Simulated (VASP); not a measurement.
**How thick must a slab of Ru(0001) be?**

How many layers does a slab of Ru(0001) need before surface energy, work function and relaxation settle?

Calculated with VASP 6.6.1; PBE; plane waves and PAW (Ru).

## (1) The starting structure

Symmetry: P6_3/mmc, No. 194, hexagonal system. The conventional cell has a = 2.700 Å, b = 2.700 Å, c = 4.277 Å, α = 90.00°, β = 90.00°, γ = 120.00°. Ru has 12 Ru at 2.65 to 2.70 Å nearest.

As a file:

```xyz
2
Lattice="2.7000 0.0000 0.0000 -1.3500 2.3383 0.0000 0.0000 0.0000 4.2768" Properties=species:S:1:pos:R:3 pbc="T T T"
Ru    0.0000    0.0000    0.0000
Ru    0.0000    1.5588    2.1384
```

## (2) The bulk reference, job relaxation, k-mesh 16×16×9

The bulk crystal is relaxed first, so that the slabs are cut at this functional's lattice.

Input file INCAR:

```
SYSTEM = Ru
PREC = Accurate
ENCUT = 420
EDIFF = 1E-06
NELM = 120
ISMEAR = 1
SIGMA = 0.15
LREAL = .FALSE.
ALGO = Normal
GGA = PE
NBANDS = 14
LASPH = .TRUE.
LORBIT = 11
LWAVE = .FALSE.
LCHARG = .FALSE.
KPAR = 4
IBRION = 2
NSW = 30
ISIF = 3
EDIFFG = -0.01
POTIM = 0.4
```

Input file POSCAR:

```
Ru
1.0
    2.7000000000      0.0000000000      0.0000000000
   -1.3500000000      2.3382685902      0.0000000000
    0.0000000000      0.0000000000      4.2768000000
Ru
2
Direct
    0.0000000000      0.0000000000      0.0000000000
    0.3333333333      0.6666666667      0.5000000000
```

Input file KPOINTS:

```
Automatic mesh
0
Gamma
16 16 9
0 0 0
```

The projector-augmented-wave data sets are Ru (PBE family, release 64).

Run with:

```
$ mpirun -np 4 vasp_std
```

The log of the run:

```text
[banner, memory and clock lines left out]
running    4 mpi-ranks, on    1 nodes
 distrk:  each k-point on    1 cores,    4 groups
 distr:  one band on    1 cores,    1 groups

 POSCAR found type information on POSCAR Ru
 POSCAR found :  1 types and       2 ions
 LDA part: xc-table for (Slater+PW92), standard interpolation
 POSCAR, INCAR and KPOINTS ok, starting setup
 FFT: planning ... GRIDC
 FFT: planning ... GRID_SOFT
 FFT: planning ... GRID
 WAVECAR not read
 entering main loop
       N       E                     dE             d eps       ncg     rms          rms(c)
DAV:   1     0.581419040094E+02    0.58142E+02   -0.65690E+03  4672   0.884E+02
DAV:   2    -0.187358411120E+02   -0.76878E+02   -0.68759E+02  4362   0.200E+02
DAV:   3    -0.198533723977E+02   -0.11175E+01   -0.11126E+01  5352   0.283E+01
DAV:   4    -0.198614978848E+02   -0.81255E-02   -0.81249E-02  4896   0.231E+00
DAV:   5    -0.198616672566E+02   -0.16937E-03   -0.16937E-03  5400   0.324E-01    0.174E+01
DAV:   6    -0.186984691615E+02    0.11632E+01   -0.17431E+00  4812   0.131E+01    0.548E+00
DAV:   7    -0.185216718480E+02    0.17680E+00   -0.34710E-01  5358   0.563E+00    0.637E-01
DAV:   8    -0.185112118709E+02    0.10460E-01   -0.53093E-03  4422   0.620E-01    0.428E-01
DAV:   9    -0.185048439243E+02    0.63679E-02   -0.22582E-03  4758   0.381E-01    0.426E-02
DAV:  10    -0.185048572669E+02   -0.13343E-04   -0.62126E-05  5418   0.742E-02    0.848E-03
DAV:  11    -0.185048494555E+02    0.78113E-05   -0.23004E-06  4330   0.154E-02    0.110E-03
DAV:  12    -0.185048481108E+02    0.13448E-05   -0.22659E-07  2490   0.437E-03    0.576E-04
DAV:  13    -0.185048477100E+02    0.40073E-06   -0.16197E-08  2274   0.105E-03
   1 F= -.18504848E+02 E0= -.18505432E+02  d E =-.185048E+02
 curvature:   0.00 expect dE= 0.000E+00 dE for cont linesearch  0.000E+00
 trial: gam= 0.00000 g(F)=  0.409E-49 g(S)=  0.262E-01 ort = 0.000E+00 (trialstep = 0.100E+01)
 search vector abs. value=  0.262E-01
 bond charge predicted
       N       E                     dE             d eps       ncg     rms          rms(c)
DAV:   1    -0.186075848672E+02   -0.10274E+00   -0.28551E+00  4308   0.165E+01    0.287E+00
DAV:   2    -0.185028064343E+02    0.10478E+00   -0.17359E-01  4344   0.422E+00    0.796E-01
DAV:   3    -0.184939250280E+02    0.88814E-02   -0.17829E-02  5250   0.126E+00    0.169E-01
DAV:   4    -0.184936513823E+02    0.27365E-03   -0.12004E-03  4584   0.284E-01    0.528E-02
DAV:   5    -0.184936709322E+02   -0.19550E-04   -0.23927E-05  5678   0.361E-02    0.320E-02
DAV:   6    -0.184936864158E+02   -0.15484E-04   -0.94969E-06  4788   0.253E-02    0.870E-03
DAV:   7    -0.184936870850E+02   -0.66912E-06   -0.84851E-07  2664   0.859E-03
   2 F= -.18493687E+02 E0= -.18494375E+02  d E =0.111606E-01
[...]
3 F= -.18509269E+02 E0= -.18509898E+02  d E =-.442108E-02
[...]
4 F= -.18509511E+02 E0= -.18510155E+02  d E =-.242503E-03
 trial-energy change:   -0.000243  1 .order   -0.000235   -0.000906    0.000437
 step:   0.5929(harm=  0.5862)  dis= 0.00000  next Energy=   -18.509580 (dE=-0.312E-03)
 bond charge predicted
       N       E                     dE             d eps       ncg     rms          rms(c)
DAV:   1    -0.185096871133E+02   -0.17532E-03   -0.66580E-03  4446   0.600E-01    0.596E-02
DAV:   2    -0.185096035494E+02    0.83564E-04   -0.70680E-05  4992   0.809E-02    0.249E-02
DAV:   3    -0.185095808623E+02    0.22687E-04   -0.25952E-05  4782   0.418E-02    0.386E-03
DAV:   4    -0.185095802645E+02    0.59779E-06   -0.10618E-06  2664   0.103E-02
   5 F= -.18509580E+02 E0= -.18510222E+02  d E =-.311472E-03
 curvature:  -0.30 expect dE=-0.768E-07 dE for cont linesearch -0.761E-07
 trial: gam= 0.00000 g(F)=  0.905E-50 g(S)=  0.252E-06 ort =-0.165E-04 (trialstep = 0.814E+00)
 search vector abs. value=  0.252E-06
 reached required accuracy - stopping structural energy minimisation
```

Wall time 38 s (4 MPI ranks of AMD EPYC 7R43, shared host); peak memory 0.54 GiB.

Lines that name or quote the potential files are left out of all logs, and their timing lines are given in words.

OUTCAR, selected parts (step 2):

```text
ion  position               nearest neighbor table
   1  0.000  0.000  0.000-   2 2.65   2 2.65   2 2.65   2 2.65   2 2.65   2 2.65
   2  0.333  0.667  0.500-   1 2.65   1 2.65   1 2.65   1 2.65   1 2.65   1 2.65

  LATTYP: Found a hexagonal cell.
 ALAT       =     2.7000000000
 C/A-ratio  =     1.5840000000

 Subroutine GETGRP returns: Found 24 space group operations
 (whereof 12 operations were pure point group operations)

The static configuration has the point symmetry D_3h.
 The point group associated with its full space group is D_6h.

 Found    150 irreducible k-points:

   k-points           NKPTS =    150   k-points in BZ     NKDIM =    150   number of bands    NBANDS=     14

   dimension x,y,z NGX =    18 NGY =   18 NGZ =   30
   dimension x,y,z NGXF=    36 NGYF=   36 NGZF=   60

   ENCUT  =  420.0 eV  30.87 Ry    5.56 a.u.   4.51  4.51  7.15*2*pi/ulx,y,z

   NELECT =      16.0000    total number of electrons

 k-points in reciprocal lattice and weights: Automatic mesh
   0.00000000  0.00000000  0.00000000       0.000
   0.06250000 -0.00000000  0.00000000       0.003
   0.12500000 -0.00000000  0.00000000       0.003
   0.18750000 -0.00000000  0.00000000       0.003
   0.25000000 -0.00000000  0.00000000       0.003
   0.31250000  0.00000000  0.00000000       0.003
   0.37500000 -0.00000000  0.00000000       0.003
   0.43750000  0.00000000  0.00000000       0.003
   0.50000000 -0.00000000  0.00000000       0.001
[...]
0.37500000  0.25000000  0.44444444       0.005
   0.31250000  0.31250000  0.44444444       0.005

 average (electrostatic) potential at core
       1 -56.1630       2 -56.1630

 E-fermi :  12.4505

 k-point     1 :       0.0000    0.0000    0.0000
  band No.  band energies     occupation
    ...
      5      10.0920      2.00000
      6      10.5462      2.00000
      7      10.5462      2.00000
      8      11.0161      2.00000
      9      11.0161      2.00000
     10      13.5990     -0.00000
     11      13.5990     -0.00000
     12      13.7919     -0.00000
     13      22.7579      0.00000
     14      27.3865      0.00000

 k-point     2 :       0.0625   -0.0000    0.0000
  band No.  band energies     occupation
    ...
      6      10.4863      2.00000
      7      10.6524      2.00000
      8      10.8776      2.00000
      9      10.9277      2.00000
     10      12.4698      0.78426
     11      13.6550     -0.00000
     12      15.1147     -0.00000
     13      22.7363      0.00000
     14      27.6324      0.00000

 k-point     3 :       0.1250   -0.0000    0.0000
  band No.  band energies     occupation
    ...
      6      10.3595      2.00000
      7      10.6980      2.00000
      8      10.7067      2.00000
      9      10.9631      2.00000
     10      11.6418      2.00000
     11      13.7925     -0.00000
     12      16.6346      0.00000
     13      22.6667      0.00000
     14      28.2042      0.00000

  Total       -0.0008900     -0.0008900      0.0033858      0.0000000     -0.0000000      0.0000000
  in kB       -0.0521988     -0.0521988      0.1985701      0.0000000     -0.0000000      0.0000000
  external PRESSURE =       0.0313908 kB  Pullay stress =       0.0000000 kB

  energy-cutoff  :      420.00
  volume of cell :       27.32
      direct lattice vectors                 reciprocal lattice vectors
     2.716585786  0.000000000  0.000000000     0.368109119  0.212527899 -0.000000000
    -1.358292893  2.352632302 -0.000000000     0.000000000  0.425055798 -0.000000000
     0.000000000  0.000000000  4.274508794    -0.000000000  0.000000000  0.233945009

 POSITION                                       TOTAL-FORCE (eV/Angst)
 -----------------------------------------------------------------------------------
      0.00000      0.00000      0.00000         0.000000     -0.000000      0.000000
     -0.00000      1.56842      2.13725        -0.000000      0.000000     -0.000000
 -----------------------------------------------------------------------------------
    total drift:                                0.000000     -0.000000     -0.000000

  FREE ENERGIE OF THE ION-ELECTRON SYSTEM (eV)
  ---------------------------------------------------
  free  energy   TOTEN  =       -18.5095802645 eV

  energy  without entropy=      -18.5115040725  energy(sigma->0) =      -18.51022153

 reached required accuracy - stopping structural energy minimisation

 total charge
# of ion       s       p       d       tot
------------------------------------------
    1        0.633   0.809   6.585   8.027
    2        0.633   0.809   6.585   8.027
--------------------------------------------------
tot          1.266   1.618  13.170  16.055

[... 3 further parts left out ...]
```

CONTCAR:

```
Ru
   1.00000000000000
     2.7165857856539684    0.0000000000000000    0.0000000000000000
    -1.3582928928269842    2.3526323019177284   -0.0000000000000000
     0.0000000000000000    0.0000000000000000    4.2745087942337365
  Ru
     2
Direct
     0.0000000000000000    0.0000000000000000    0.0000000000000000
     0.3333333332999970    0.6666666667000030    0.5000000000000000
```

The run keeps the 24 symmetry operations of its start, so it cannot find a distortion of lower symmetry.

Relaxation path:

```
step  energy less that of the first step (eV)  largest force (eV/Å)  pressure (GPa)  volume (Å³)
   1                                   0.0000                0.0000            3.73        27.00
   2                                   0.0112                0.0000           -7.25        27.99
   3                                  -0.0044                0.0000           -0.28        27.34
   4                                  -0.0047                0.0000            0.14        27.31
   5                                  -0.0047                0.0000            0.00        27.32
```

| conventional cell, symmetrised | before | after | change |
| --- | --- | --- | --- |
| a (Å) | 2.700 | 2.717 | +0.6 % |
| b (Å) | 2.700 | 2.717 | +0.6 % |
| c (Å) | 4.277 | 4.275 | -0.1 % |
| volume (Å³/atom) | 13.50 | 13.66 | +1.2 % |

The relaxed structure:

```xyz
2
Lattice="2.7166 0.0000 0.0000 -1.3583 2.3526 0.0000 0.0000 0.0000 4.2745" Properties=species:S:1:pos:R:3 pbc="T T T"
Ru    0.0000    0.0000    0.0000
Ru    0.0000    1.5684    2.1373
```

This step gave:

| Quantity | Value |
| --- | --- |
| electronic cycles | 36 |
| electrons | 16 |
| free energy (TOTEN) | -18.51 eV |
| energy at zero smearing | -18.51 eV |
| Fermi energy | 12.45 eV |
| metallic | yes |

The run ended after 5 ionic steps, 0.005 eV below its first step, once forces and stress met EDIFFG = -0.01.

Energy at zero smearing: -18.51022 eV.

## (3) The bulk reference, job self-consistent run, k-mesh 20×20×11

Input file INCAR:

```
SYSTEM = Ru
PREC = Normal
ENCUT = 320
EDIFF = 1E-06
NELM = 120
ISMEAR = 1
SIGMA = 0.15
LREAL = .FALSE.
ALGO = Fast
GGA = PE
NBANDS = 14
LASPH = .TRUE.
LORBIT = 11
LWAVE = .FALSE.
LCHARG = .FALSE.
KPAR = 4
```

Input file POSCAR:

```
Ru
1.0
    2.7165857857      0.0000000000      0.0000000000
   -1.3582928928      2.3526323019      0.0000000000
    0.0000000000      0.0000000000      4.2745087942
Ru
2
Direct
    0.0000000000      0.0000000000      0.0000000000
    0.3333333333      0.6666666667      0.5000000000
```

Input file KPOINTS:

```
Automatic mesh
0
Gamma
20 20 11
0 0 0
```

Run with:

```
$ mpirun -np 4 vasp_std
```

The log of the run:

```text
[... set-up lines as in an earlier step ...]
 entering main loop
       N       E                     dE             d eps       ncg     rms          rms(c)
DAV:   1     0.425896549271E+02    0.42590E+02   -0.55700E+03  8598   0.699E+02
DAV:   2    -0.190705891506E+02   -0.61660E+02   -0.54921E+02  7800   0.172E+02
DAV:   3    -0.198601044441E+02   -0.78952E+00   -0.78670E+00  9522   0.229E+01
DAV:   4    -0.198660446816E+02   -0.59402E-02   -0.59399E-02  8586   0.191E+00
[...]
RMM:  12    -0.185061392916E+02    0.30730E-05   -0.19522E-05  8388   0.345E-02    0.115E-03
RMM:  13    -0.185061406951E+02   -0.14035E-05   -0.48184E-06  6216   0.138E-02    0.187E-03
RMM:  14    -0.185061407409E+02   -0.45806E-07   -0.48093E-07  4557   0.500E-03
   1 F= -.18506141E+02 E0= -.18506260E+02  d E =0.357429E-03
```

Elapsed: 9.6 s, on 4 MPI ranks; peak memory 0.44 GiB; 36 s of CPU time.

OUTCAR, selected parts (step 3):

```text
  Total       -0.1220225     -0.1220225     -0.0463469     -0.0000000     -0.0000000      0.0000000
  in kB       -7.1562722     -7.1562722     -2.7181112     -0.0000000     -0.0000000      0.0000000
  external PRESSURE =      -5.6768852 kB  Pullay stress =       0.0000000 kB

 POSITION                                       TOTAL-FORCE (eV/Angst)
 -----------------------------------------------------------------------------------
      0.00000      0.00000      0.00000         0.000000      0.000000      0.000000
     -0.00000      1.56842      2.13725        -0.000000      0.000000      0.000000
 -----------------------------------------------------------------------------------
    total drift:                                0.000000     -0.000000     -0.000000

  FREE ENERGIE OF THE ION-ELECTRON SYSTEM (eV)
  ---------------------------------------------------
  free  energy   TOTEN  =       -18.5061407409 eV

  energy  without entropy=      -18.5064981703  energy(sigma->0) =      -18.50625988

[... 3 further parts left out ...]
[key lines of the parts left out:]
E-fermi :  12.4659
```

This step gave:

| Property | Result |
| --- | --- |
| electronic cycles | 14 |
| Fermi energy | 12.47 eV |

Energy at zero smearing: -18.50626 eV.

The run ends at a pressure of -0.57 GPa.

[end of part 1 of 7]

[Lines on the potential files, build, host, timing and source positions are cut from VASP's logs without a mark.]

[Logs are printed without paths, hosts, clocks, repeated set-up lines and the standing remarks that a program may print on its own settings, such as how far it seeks lower states.]

[Hosts, paths, dates, database ids (printed as entryN), source tags and the programs' standing remarks are cut or masked in the printed files.]

[Runs that stopped without an error message from VASP are left out.]

[In band tables of VASP the shares of atoms and orbitals are scaled to a sum of 1 inside the atoms' spheres.]
